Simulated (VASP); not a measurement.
Wanted: the native input for a VASP 6.6.1 run.

- Task: relaxation of cell and atoms
- Functional: PBE
- Potentials or basis: VASP PAW PBE potentials, release 64 (B, P)
- Cutoff: 500 eV
- k mesh: 4 × 4 × 4
- Occupations: gaussian, width 0.2 eV
- Spin: no spin polarisation
- Dipole correction: no
- Further INCAR settings: ALGO = Normal; EDIFF = 1e-07; IBRION = 2; EDIFFG = -0.08; NSW = 36; ISIF = 3

The structure of B5P lies in POSCAR:

```
B5P
1.0
    0.0000000000      3.2027053900      3.2027053900
    3.2027053900      0.0000000000      3.2027053900
    3.2027053900      3.2027053900      0.0000000000
B P
5 1
Direct
    0.2500000000      0.2500000000      0.2500000000
    0.1250000000      0.6250000000      0.6250000000
    0.6250000000      0.6250000000      0.6250000000
    0.6250000000      0.1250000000      0.6250000000
    0.6250000000      0.6250000000      0.1250000000
    0.0000000000      0.0000000000      0.0000000000
```

The cell was built from a structure type or drawn by symmetry, and may not be a known phase.

The input as run:

INCAR

```
PREC = Accurate
ENCUT = 500
EDIFF = 1E-7
ISMEAR = 0
SIGMA = 0.2
LREAL = F
LASPH = T
NELM = 120
ALGO = Normal
ISIF = 3
LWAVE = F
LCHARG = F
GGA = PE
IBRION = 2
NSW = 36
EDIFFG = -0.08
GGA_COMPAT = F
NELMIN = 4
```

KPOINTS

```
Automatic mesh
0
Gamma
  4 4 4
```

Potentials or basis: VASP PAW PBE potentials, release 64 (B, P).

Run with:

```sh
$ cat potpaw_PBE.64/B/POTCAR potpaw_PBE.64/P/POTCAR > POTCAR
$ mpirun -np 1 vasp_std > vasp.out
```

Results of the run:

* Relaxed volume: 7.35 Å³/atom
* Relaxed cell: a = 3.966 Å, b = 3.966 Å, c = 3.966 Å, α = 60.00°, β = 60.00°, γ = 60.00°
* Space group after relaxing (to 0.1 Å): F-43m (No. 216)
* Energy gained by relaxing: 493.2 meV/atom
* Ionic steps: 7
* Pressure after relaxing: -0.4 GPa

Caveat: the k points lie up to 0.49 Å⁻¹ apart in the final cell; the volume moved by over 15 % at a fixed basis, so the end points are rough; the highest band isn't always empty, so the run may have too few bands.

It took 80 s on 1 thread of Intel Xeon 8259CL, with other jobs on the host, peak memory 0.2 GiB.

A closer look at the VASP input:

The output of the VASP run above holds a warning:

```
Your highest band is occupied at some k-points! Unless you are
performing a calculation for an insulator or semiconductor, without
unoccupied bands, you have included TOO FEW BANDS!! Please increase
the parameter NBANDS in file INCAR to ensure that the highest band
is unoccupied at all k-points. It is always recommended to include
a few unoccupied bands to accelerate the convergence of
molecular-dynamics runs (even for insulators or semiconductors),
since the presence of unoccupied bands improves wavefunction
prediction and helps to suppress 'band-crossings'.
```

With 14 bands the highest one wasn't always empty. A run without an empty band can't tell whether further states should be occupied, and if they should, its results are off.

So the calculation was run again with this line in the INCAR, and nothing else changed:

```
NBANDS = 20
```

The warning no longer appears.

|  | first run | second run |
| --- | --- | --- |
| energy per atom, σ → 0 (eV) | -4.8025 | -4.8066 |
| relaxed volume per atom (Å³) | 7.35 | 7.36 |
| relaxed length of the first cell vector (Å) | 3.966 | 3.968 |

With the change the energy per atom falls by 0.0041 eV. As far as this setting goes, the second run's values are the better ones. But the second run ends far from its input cell, whose plane waves it kept, so it should be relaxed again from there. The other settings and the input cell are as before, and weren't tested.

Both runs used VASP 6.6.1, the later one in a build with local bug fixes that don't change this comparison. The second took 54 s on one core of an Intel Xeon Platinum 8259CL, on a shared host.
